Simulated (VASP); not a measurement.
# TePb (Fm-3m) in VASP: further runs

The runs below take TePb through G0W0 quasiparticle levels, with LDA, PBE.

Program: VASP 6.6.1. These are calculated values, not measurements. Logs are shortened: lines on timing, memory, paths and dates and some standing lists are left out, and cuts for length are marked.

## 1. The cell of the first run

Symmetry: Fm-3m, No. 225, cubic system. The conventional cell has a = 6.536 Å, b = 6.536 Å, c = 6.536 Å, α = 90.00°, β = 90.00°, γ = 90.00°. Within 4.3 Å of Pb (site symmetry m-3m) lie 6 Te at 3.27 Å. Within 4.3 Å of Te (site symmetry m-3m) lie 6 Pb at 3.27 Å.

## 2. G0W0 quasiparticle levels, LDA

POSCAR reads:

```
TePb
1.0
    0.0000000000      3.2678368520      3.2678368520
    3.2678368520      0.0000000000      3.2678368520
    3.2678368520      3.2678368520      0.0000000000
Pb Te
1 1
Direct
    0.0000000000      0.0000000000      0.0000000000
    0.5000000000      0.5000000000      0.5000000000
```

INCAR.step1 reads:

```
SYSTEM = TePb
PREC = Accurate
ENCUT = 500
EDIFF = 1E-8
ISMEAR = 0
SIGMA = 0.01
LREAL = .FALSE.
LASPH = .TRUE.
NELM = 100
ALGO = Normal
LWAVE = .TRUE.
LCHARG = .FALSE.
```

INCAR.step2 reads:

```
SYSTEM = TePb
PREC = Accurate
ENCUT = 500
EDIFF = 1E-8
ISMEAR = 0
SIGMA = 0.01
LREAL = .FALSE.
LASPH = .TRUE.
NELM = 1
ALGO = Exact
LWAVE = .TRUE.
LCHARG = .FALSE.
NBANDS = 41
LOPTICS = .TRUE.
ISTART = 1
```

INCAR.step3 reads:

```
SYSTEM = TePb
PREC = Accurate
ENCUT = 500
EDIFF = 1E-8
ISMEAR = 0
SIGMA = 0.01
LREAL = .FALSE.
LASPH = .TRUE.
ALGO = EVGW0
LWAVE = .FALSE.
LCHARG = .FALSE.
NELMGW = 1
NBANDS = 41
ENCUTGW = 60.0
NOMEGA = 48
PRECFOCK = Fast
ISTART = 1
NBANDSGW = 19
```

KPOINTS reads:

```
Automatic mesh
0
G
  2 2 2
  0 0 0
```

Potentials or basis: VASP PAW LDA potentials, release 64 (Pb_d_GW, Te_GW).

Command:

```sh
$ cat potpaw_LDA.64/Pb_d_GW/POTCAR potpaw_LDA.64/Te_GW/POTCAR > POTCAR
$ cp INCAR.step1 INCAR
$ mpirun -np 1 vasp_std > vasp.out
$ cp INCAR.step2 INCAR
$ mpirun -np 1 vasp_std > vasp.out
$ cp INCAR.step3 INCAR
$ mpirun -np 1 vasp_std > vasp.out
```

OUTCAR:

```text
SYSTEM = TePb
   PREC = Accurate
   ENCUT = 500
   EDIFF = 1E-8
   ISMEAR = 0
   LREAL = .FALSE.
   LASPH = .TRUE.
   NELMGW = 1
   ENCUTGW = 60.0
   PRECFOCK = Fast
   ISTART = 1

 ion  position               nearest neighbor table
   1  0.000  0.000  0.000-   2 3.27   2 3.27   2 3.27   2 3.27   2 3.27   2 3.27
   2  0.500  0.500  0.500-   1 3.27   1 3.27   1 3.27   1 3.27   1 3.27   1 3.27

  LATTYP: Found a face centered cubic cell.
 ALAT       =     6.5356737040

  Lattice vectors:

 A1 = (   0.0000000000,   3.2678368520,   3.2678368520)
 A2 = (   3.2678368520,   0.0000000000,   3.2678368520)
 A3 = (   3.2678368520,   3.2678368520,   0.0000000000)

Analysis of symmetry for initial positions (statically):
=====================================================================
 Subroutine PRICEL returns:
 Original cell was already a primitive cell.

 Routine SETGRP: Setting up the symmetry group for a
 face centered cubic supercell.

 Subroutine GETGRP returns: Found 48 space group operations
 (whereof 48 operations were pure point group operations)
 out of a pool of 48 trial point group operations.

The static configuration has the point symmetry O_h .

Analysis of symmetry for dynamics (positions and initial velocities):
=====================================================================
 Subroutine PRICEL returns:
 Original cell was already a primitive cell.

 Routine SETGRP: Setting up the symmetry group for a
 face centered cubic supercell.

 Subroutine GETGRP returns: Found 48 space group operations
 (whereof 48 operations were pure point group operations)
 out of a pool of 48 trial point group operations.

The dynamic configuration has the point symmetry O_h .

 Subroutine INISYM returns: Found 48 space group operations
 (whereof 48 operations are pure point group operations),
 and found     1 'primitive' translations

----------------------------------------------------------------------------------------

                                     Primitive cell

  volume of cell :      69.7929

  direct lattice vectors                    reciprocal lattice vectors
[... 35 lines left out ...]
     0.000000000  0.000000000  0.000000000

 Subroutine IBZKPT returns following result:
 ===========================================

 Found      3 irreducible k-points:

 Following reciprocal coordinates:
            Coordinates               Weight
  0.000000  0.000000  0.000000      1.000000
  0.500000  0.000000  0.000000      4.000000
  0.500000  0.500000  0.000000      3.000000
   k-points           NKPTS =      3   k-points in BZ     NKDIM =      8   number of bands    NBANDS=     41
   number of dos      NEDOS =    301   number of ions     NIONS =      2
   total plane-waves  NPLWV =  46656
   dimension x,y,z NGX =    36 NGY =   36 NGZ =   36
   dimension x,y,z NGXF=    72 NGYF=   72 NGZF=   72
   ions per type =               1   1
   NGX,Y,Z   is equivalent  to a cutoff of  12.95, 12.95, 12.95 a.u.
   NGXF,Y,Z  is equivalent  to a cutoff of  25.90, 25.90, 25.90 a.u.
 SYSTEM =  TePb
   PREC   = accura    normal or accurate (medium, high low for compatibility)
   ISTART =      1    job   : 0-new  1-cont  2-samecut
   ICHARG =      0    charge: 1-file 2-atom 10-const
   ISPIN  =      1    spin polarized calculation?
   LNONCOLLINEAR =      F non collinear calculations
   LSORBIT =      F    spin-orbit coupling
   LASPH  =      T    aspherical Exc in radial PAW
   ENCUT  =  500.0 eV  36.75 Ry    6.06 a.u.   8.43  8.43  8.43*2*pi/ulx,y,z
   NELM   =     60;   NELMIN=  2; NELMDL=  0     # of ELM steps
   EDIFF  = 0.1E-07   stopping-criterion for ELM
   LREAL  =      F    real-space projection
   EDIFFG = 0.1E-06   stopping-criterion for IOM
   NSW    =      0    number of steps for IOM
   IBRION =     -1    ionic relax: 0-MD 1-quasi-New 2-CG
   NFREE  =      0    steps in history (QN), initial steepest desc. (CG)
   ISIF   =      0    stress and relaxation
   ISYM   =      3    0-nonsym 1-usesym 2-fastsym
   POTIM  = 0.5000    time-step for ionic-motion
   TEBEG  =    0.0;   TEEND  =   0.0 temperature during run
   PSTRESS=    0.0 pullay stress
   NELECT =      22.0000    total number of electrons
   NUPDOWN=      -1.0000    fix difference up-down
   EMIN   =  10.00;   EMAX   =-10.00  energy-range for DOS
   EFERMI =   0.00;   METHOD = LEGACY
   ISMEAR =     0;   SIGMA  =   0.01  broadening in eV -4-tet -1-fermi 0-gaus
   EFERMI_NEDOS =   21; number of points for ismear=-14 and -15
   IALGO  =     38    algorithm
   IMIX   =      4    mixing-type and parameters
     AMIX     =   0.40;   BMIX     =  1.00
     AMIX_MAG =   1.60;   BMIX_MAG =  1.00
  volume/ion in A,a.u.               =      34.90       235.49
  Fermi-wavevector in a.u.,A,eV,Ry     =   1.114154  2.105446 16.889455  1.241340
  Thomas-Fermi vector in A             =   2.250746
   LORBIT       =      0    0 simple, 1 ext, 2 COOP (PROOUT), +10 PAW based schemes
   GGA     = CA    functional components
   LHFCALC =     T    Hartree Fock is set to
   PRECFOCK=fast      Normal, Fast or Accurate (Low or Medium for compatibility)
   ENCUT4O =  -1.0   cutoff for four orbital integrals eV
   NKREDX  =     1    reduce k-point grid by
   NKREDY  =     1    reduce k-point grid by
   NKREDZ  =     1    reduce k-point grid by
   AEXX    =    1.0000 exact exchange contribution
   HFSCREEN=    0.0000 screening length (either q_TF or 0.3 A-1)
   HFSCREENC=   0.0000 screening length for correlation (either q_TF or 0.3 A-1)
   ENCUTFOCK=  -1.0 apply spherical cutoff to Coloumb kernel
   IVDW    =     0    specifies the selected vdW correction
   LEPSILON=     F    determine dielectric tensor
   LRPA    =     F    only Hartree local field effects (RPA)
   LRPAFORCE           =     F    calculate RPA forces
   ENCUTGW             =  60.0    cutoff for response function in eV
   ENCUTGWSOFT         =  48.0    soft cutoff for Coulomb kernel in GW response function in eV
   ENCUTLF             =  -1.0    cutoff for local field effects
   NELMGW              =     1    number of iterations in solving QP/BSE equation
   NELMHF              =     1    number of iterations in the inner HF iteration
   NKREDLFX            =     1    NKREDLFY  =   1   NKREDLFZ  =   1
 non-spin polarized calculation
 Gauss-broadening in eV      SIGMA  =   0.01
  energy-cutoff  :      500.00
  volume of cell :       69.79
 maximum number of plane-waves:      1807
 NGX is ok and might be reduce to    36
  NGX = 18; NGY = 18; NGZ = 18
   NGX = 17   NGY = 17   NGZ = 17
 maximum number of plane-waves:        80
 NGX is ok and might be reduce to    12

 QP shifts <psi_nk| G(iteration)W_0 |psi_nk>: iteration 1
 for sc-GW calculations column KS-energies equals QP-energies in previous step
 and V_xc(KS)=  KS-energies - (<T + V_ion + V_H > + <T+V_H+V_ion>^1  + <V_x>^1)

 k-point   1 :       0.0000    0.0000    0.0000
  band No.  KS-energies  QP-energies   sigma(KS)   V_xc(KS)     V^pw_x(r,r')   Z            occupation Imag(sigma)

      1    -135.5220    -164.3009     -29.7200       6.2325     -36.1545       0.8005       2.0000       1.0432
      2     -13.4332     -21.7893     -20.0333      -9.8356     -25.2822       0.8194       2.0000       0.9817
      3     -13.4332     -21.7893     -20.0333      -9.8356     -25.2822       0.8194       2.0000       0.9817
      4     -13.4332     -21.7893     -20.0333      -9.8356     -25.2822       0.8194       2.0000       0.9817
      5     -13.4332     -21.7893     -20.0333      -9.8356     -25.2822       0.8194       2.0000       0.9817
      6     -13.4332     -21.7893     -20.0333      -9.8356     -25.2822       0.8194       2.0000       0.9817
[... 44 lines left out ...]
      5     -13.4106     -21.7710     -20.0627      -9.8275     -25.2800       0.8168       2.0000       0.9644
      6     -13.4106     -21.7710     -20.0627      -9.8275     -25.2800       0.8168       2.0000       0.9644
[... 11 lines left out ...]
     18      14.3082      15.4151      -7.0876      -8.3830      -2.9067       0.8544       0.0000      -0.9084
     19      15.0263      16.3205      -6.6245      -8.1451      -2.2092       0.8511       0.0000      -0.9183
```

OUTCAR.step2:

```text
SYSTEM = TePb
   PREC = Accurate
   ENCUT = 500
   EDIFF = 1E-8
[... 610 lines left out ...]
  --------------------------------------------------------------------------------------------------------------
     0.00000   552.88914   552.88914   552.88914    -0.00000    -0.00000     0.00000
     2.01619  -229.57992  -229.57992  -229.57992     0.00000     0.00000    -0.00000
     4.03238   -34.15181   -34.15181   -34.15181     0.00000     0.00000    -0.00000
     6.04857   -21.11935   -21.11935   -21.11935     0.00000     0.00000    -0.00000
     8.06475    -8.03385    -8.03385    -8.03385     0.00000     0.00000    -0.00000
    10.08094   -10.50811   -10.50811   -10.50811     0.00000     0.00000    -0.00000
[... 92 lines left out ...]
   197.58647     0.97878     0.97878     0.97878     0.00000     0.00000    -0.00000
   199.60266     0.97920     0.97920     0.97920     0.00000     0.00000    -0.00000
```

Run time: 2.1 min. Hardware: 1 thread of AMD EPYC 7R13, shared host; peak memory 0.56 GiB.

What came out:

* Band gap on the k mesh, mean-field level: 0.50 eV, direct
* Quasiparticle gap: 1.15 eV
* Least direct quasiparticle gap: 1.15 eV

Caveat: the k points lie up to 0.83 Å⁻¹ apart; screening cutoff and mesh are small and nothing is extrapolated, so the quasiparticle values aren't converged; spin-orbit coupling is left out, which moves the levels of the heavy elements. A k mesh can miss the band edges.

## 3. G0W0 quasiparticle levels, PBE

POSCAR is that of step 2.

INCAR.step1 reads:

```
SYSTEM = TePb
PREC = Accurate
ENCUT = 500
EDIFF = 1E-8
ISMEAR = 0
SIGMA = 0.01
LREAL = .False.
LASPH = .True.
NELM = 80
ALGO = Normal
LWAVE = .True.
LCHARG = .False.
GGA = PE
```

INCAR.step2 reads:

```
SYSTEM = TePb
PREC = Accurate
ENCUT = 500
EDIFF = 1E-8
ISMEAR = 0
SIGMA = 0.01
LREAL = .False.
LASPH = .True.
NELM = 1
ALGO = Exact
LWAVE = .True.
LCHARG = .False.
GGA = PE
NBANDS = 71
LOPTICS = .True.
ISTART = 1
```

INCAR.step3 reads:

```
SYSTEM = TePb
PREC = Accurate
ENCUT = 500
EDIFF = 1E-8
ISMEAR = 0
SIGMA = 0.01
LREAL = .False.
LASPH = .True.
ALGO = EVGW0
LWAVE = .False.
LCHARG = .False.
GGA = PE
NELMGW = 1
NBANDS = 71
ENCUTGW = 80.0
NOMEGA = 48
PRECFOCK = Fast
ISTART = 1
NBANDSGW = 19
```

KPOINTS reads:

```
regular mesh
0
Gamma
  2 2 2
  0 0 0
```

Potentials or basis: VASP PAW PBE potentials, release 64 (Pb_d_GW, Te_GW).

Command:

```sh
$ cat potpaw_PBE.64/Pb_d_GW/POTCAR potpaw_PBE.64/Te_GW/POTCAR > POTCAR
$ cp INCAR.step1 INCAR
$ mpirun -np 1 vasp_std > vasp.out
$ cp INCAR.step2 INCAR
$ mpirun -np 1 vasp_std > vasp.out
$ cp INCAR.step3 INCAR
$ mpirun -np 1 vasp_std > vasp.out
```

OUTCAR:

```text
SYSTEM = TePb
   PREC = Accurate
   ENCUT = 500
   EDIFF = 1E-8
   ISMEAR = 0
   LREAL = .False.
   LASPH = .True.
   GGA = PE
   NELMGW = 1
   ENCUTGW = 80.0
   PRECFOCK = Fast
   ISTART = 1

 ion  position               nearest neighbor table
   1  0.000  0.000  0.000-   2 3.27   2 3.27   2 3.27   2 3.27   2 3.27   2 3.27
   2  0.500  0.500  0.500-   1 3.27   1 3.27   1 3.27   1 3.27   1 3.27   1 3.27

  LATTYP: Found a face centered cubic cell.
 ALAT       =     6.5356737040

  Lattice vectors:

 A1 = (   0.0000000000,   3.2678368520,   3.2678368520)
 A2 = (   3.2678368520,   0.0000000000,   3.2678368520)
 A3 = (   3.2678368520,   3.2678368520,   0.0000000000)

Analysis of symmetry for initial positions (statically):
=====================================================================
 Subroutine PRICEL returns:
 Original cell was already a primitive cell.

 Routine SETGRP: Setting up the symmetry group for a
 face centered cubic supercell.

 Subroutine GETGRP returns: Found 48 space group operations
 (whereof 48 operations were pure point group operations)
 out of a pool of 48 trial point group operations.

The static configuration has the point symmetry O_h .

Analysis of symmetry for dynamics (positions and initial velocities):
=====================================================================
 Subroutine PRICEL returns:
 Original cell was already a primitive cell.

 Routine SETGRP: Setting up the symmetry group for a
 face centered cubic supercell.

 Subroutine GETGRP returns: Found 48 space group operations
 (whereof 48 operations were pure point group operations)
 out of a pool of 48 trial point group operations.

The dynamic configuration has the point symmetry O_h .

[... 68 lines left out ...]
   ISTART =      1    job   : 0-new  1-cont  2-samecut
   ICHARG =      0    charge: 1-file 2-atom 10-const
   ISPIN  =      1    spin polarized calculation?
   LNONCOLLINEAR =      F non collinear calculations
   LSORBIT =      F    spin-orbit coupling
   LASPH  =      T    aspherical Exc in radial PAW
   ENCUT  =  500.0 eV  36.75 Ry    6.06 a.u.   8.43  8.43  8.43*2*pi/ulx,y,z
   NELM   =     60;   NELMIN=  2; NELMDL=  0     # of ELM steps
   EDIFF  = 0.1E-07   stopping-criterion for ELM
   LREAL  =      F    real-space projection
   EDIFFG = 0.1E-06   stopping-criterion for IOM
   NSW    =      0    number of steps for IOM
   IBRION =     -1    ionic relax: 0-MD 1-quasi-New 2-CG
   NFREE  =      0    steps in history (QN), initial steepest desc. (CG)
   ISIF   =      0    stress and relaxation
   ISYM   =      3    0-nonsym 1-usesym 2-fastsym
   POTIM  = 0.5000    time-step for ionic-motion
   TEBEG  =    0.0;   TEEND  =   0.0 temperature during run
   PSTRESS=    0.0 pullay stress
   NELECT =      22.0000    total number of electrons
   NUPDOWN=      -1.0000    fix difference up-down
   EMIN   =  10.00;   EMAX   =-10.00  energy-range for DOS
   EFERMI =   0.00;   METHOD = LEGACY
   ISMEAR =     0;   SIGMA  =   0.01  broadening in eV -4-tet -1-fermi 0-gaus
   EFERMI_NEDOS =   21; number of points for ismear=-14 and -15
   IALGO  =     38    algorithm
   IMIX   =      4    mixing-type and parameters
     AMIX     =   0.40;   BMIX     =  1.00
     AMIX_MAG =   1.60;   BMIX_MAG =  1.00
  volume/ion in A,a.u.               =      34.90       235.49
  Fermi-wavevector in a.u.,A,eV,Ry     =   1.114154  2.105446 16.889455  1.241340
  Thomas-Fermi vector in A             =   2.250746
   LORBIT       =      0    0 simple, 1 ext, 2 COOP (PROOUT), +10 PAW based schemes
   GGA     = PE    functional components
   LHFCALC =     T    Hartree Fock is set to
   PRECFOCK=fast      Normal, Fast or Accurate (Low or Medium for compatibility)
   ENCUT4O =  -1.0   cutoff for four orbital integrals eV
   NKREDX  =     1    reduce k-point grid by
   NKREDY  =     1    reduce k-point grid by
   NKREDZ  =     1    reduce k-point grid by
   AEXX    =    1.0000 exact exchange contribution
   HFSCREEN=    0.0000 screening length (either q_TF or 0.3 A-1)
   HFSCREENC=   0.0000 screening length for correlation (either q_TF or 0.3 A-1)
   ENCUTFOCK=  -1.0 apply spherical cutoff to Coloumb kernel
   IVDW    =     0    specifies the selected vdW correction
   LEPSILON=     F    determine dielectric tensor
   LRPA    =     F    only Hartree local field effects (RPA)
   LRPAFORCE           =     F    calculate RPA forces
   ENCUTGW             =  80.0    cutoff for response function in eV
   ENCUTGWSOFT         =  64.0    soft cutoff for Coulomb kernel in GW response function in eV
   ENCUTLF             =  -1.0    cutoff for local field effects
   NELMGW              =     1    number of iterations in solving QP/BSE equation
   NELMHF              =     1    number of iterations in the inner HF iteration
   NKREDLFX            =     1    NKREDLFY  =   1   NKREDLFZ  =   1
 non-spin polarized calculation
 Gauss-broadening in eV      SIGMA  =   0.01
  energy-cutoff  :      500.00
  volume of cell :       69.79
 maximum number of plane-waves:      1807
 NGX is ok and might be reduce to    36
  NGX = 18; NGY = 18; NGZ = 18
   NGX = 17   NGY = 17   NGZ = 17
 maximum number of plane-waves:       116
 NGX is ok and might be reduce to    14

 QP shifts <psi_nk| G(iteration)W_0 |psi_nk>: iteration 1
 for sc-GW calculations column KS-energies equals QP-energies in previous step
 and V_xc(KS)=  KS-energies - (<T + V_ion + V_H > + <T+V_H+V_ion>^1  + <V_x>^1)

 k-point   1 :       0.0000    0.0000    0.0000
  band No.  KS-energies  QP-energies   sigma(KS)   V_xc(KS)     V^pw_x(r,r')   Z            occupation Imag(sigma)

      1    -135.9586    -163.4412     -29.1291       5.4444     -36.1981       0.7949       2.0000       1.0697
      2     -13.2739     -21.6950     -20.1700      -9.8446     -25.2890       0.8156       2.0000       0.9704
      3     -13.2739     -21.6950     -20.1700      -9.8446     -25.2890       0.8156       2.0000       0.9704
      4     -13.2739     -21.6950     -20.1700      -9.8446     -25.2890       0.8156       2.0000       0.9704
      5     -13.2701     -21.6531     -20.1939      -9.8762     -25.3712       0.8125       2.0000       0.9919
      6     -13.2701     -21.6531     -20.1939      -9.8762     -25.3712       0.8125       2.0000       0.9919
[... 44 lines left out ...]
      5     -13.2522     -21.6628     -20.2066      -9.8525     -25.3193       0.8123       2.0000       0.9622
      6     -13.2522     -21.6628     -20.2066      -9.8525     -25.3193       0.8123       2.0000       0.9622
[... 11 lines left out ...]
     18      14.6366      15.0872      -7.4403      -7.9730      -2.8831       0.8459       0.0000      -0.9427
     19      15.3083      15.9428      -7.0244      -7.7779      -2.2041       0.8421       0.0000      -0.9547
```

OUTCAR.step1:

```text
SYSTEM = TePb
   PREC = Accurate
   ENCUT = 500
   EDIFF = 1E-8
   ISMEAR = 0
   LREAL = .False.
   LASPH = .True.
[... 251 lines left out ...]
      0.00000      0.00000      0.00000         0.000000      0.000000     -0.000000
      3.26784      3.26784      3.26784        -0.000000     -0.000000      0.000000
 -----------------------------------------------------------------------------------
    total drift:                               -0.000000      0.000000      0.000000

  FREE ENERGIE OF THE ION-ELECTRON SYSTEM (eV)
  ---------------------------------------------------
  free  energy   TOTEN  =        -5.9467844256 eV

  energy  without entropy=       -5.9467844256  energy(sigma->0) =       -5.94678443
```

Wall time 45 s (1 thread of Intel Xeon 6975P-C (Granite Rapids), shared host); peak memory 0.6 GiB.

What came out:

- Band gap on the k mesh, mean-field level: 0.65 eV, direct
- Quasiparticle gap: 1.32 eV
- Least direct quasiparticle gap: 1.32 eV

Mean-field levels at points of the mesh, in eV from the valence-band top:
| k point | band 8 | band 9 | band 10 | band 11 | band 12 | band 13 | band 14 | band 15 |
| --- | --- | --- | --- | --- | --- | --- | --- | --- |
| (0.00, 0.00, 0.00) | -5.81 | -1.15 | -1.15 | -1.15 | 3.83 | 3.83 | 3.83 | 5.79 |
| (0.50, 0.00, 0.00) | -8.76 | -0.62 | -0.62 | 0.00 | 0.65 | 1.08 | 1.08 | 8.34 |
| (0.50, 0.50, 0.00) | -7.55 | -4.28 | -2.61 | -2.61 | 3.33 | 5.24 | 5.24 | 6.53 |

Caveat: the k points lie up to 0.83 Å⁻¹ apart; screening cutoff and mesh are small and nothing is extrapolated, so the quasiparticle values aren't converged; spin-orbit coupling is left out, which moves the levels of the heavy elements. A k mesh can miss the band edges.

A second look at the settings:

There is a warning in the output of the VASP runs behind these results:

```
Automatic setting of frequency mesh for GW failed. Frequency mesh
properly not suitable for determining QP energies. Consider
increasing number of kpoints.
```

The frequency grid is too coarse. The warning speaks of k-points, but it appears when OMEGAMAX/NOMEGA is more than about half the Kohn–Sham gap, and a denser frequency grid ends it on the same k mesh.

Each run in the table below was done again with the change shown and all else as before, and then once more to test whether that is enough. The warning no longer appears.

| run | change | quantity | first run | second run | third run |
| --- | --- | --- | --- | --- | --- |
| TePb, PBE, 2×2×2 mesh | NOMEGA 48 → 112, OMEGAMAX default → 30, then NOMEGA 208 | quasiparticle gap (eV) | 1.32 | 1.00 | 0.97 |
| TePb, LDA, 2×2×2 mesh | NOMEGA 48 → 144, OMEGAMAX default → 30, then NOMEGA 240 | quasiparticle gap (eV) | 1.15 | 0.83 | 0.84 |

The first change moves the values by up to 0.32 eV, and the next by up to 0.03 eV, which is a guide to the uncertainty that this setting still leaves. The k mesh, the bands and the response cutoff are unchanged, so this says nothing about their convergence.

All runs used VASP 6.6.1, the later ones in a build with local bug fixes that don't change this comparison. The second runs took 61 s to 64 s each on one core of an Intel Xeon, on a shared host.
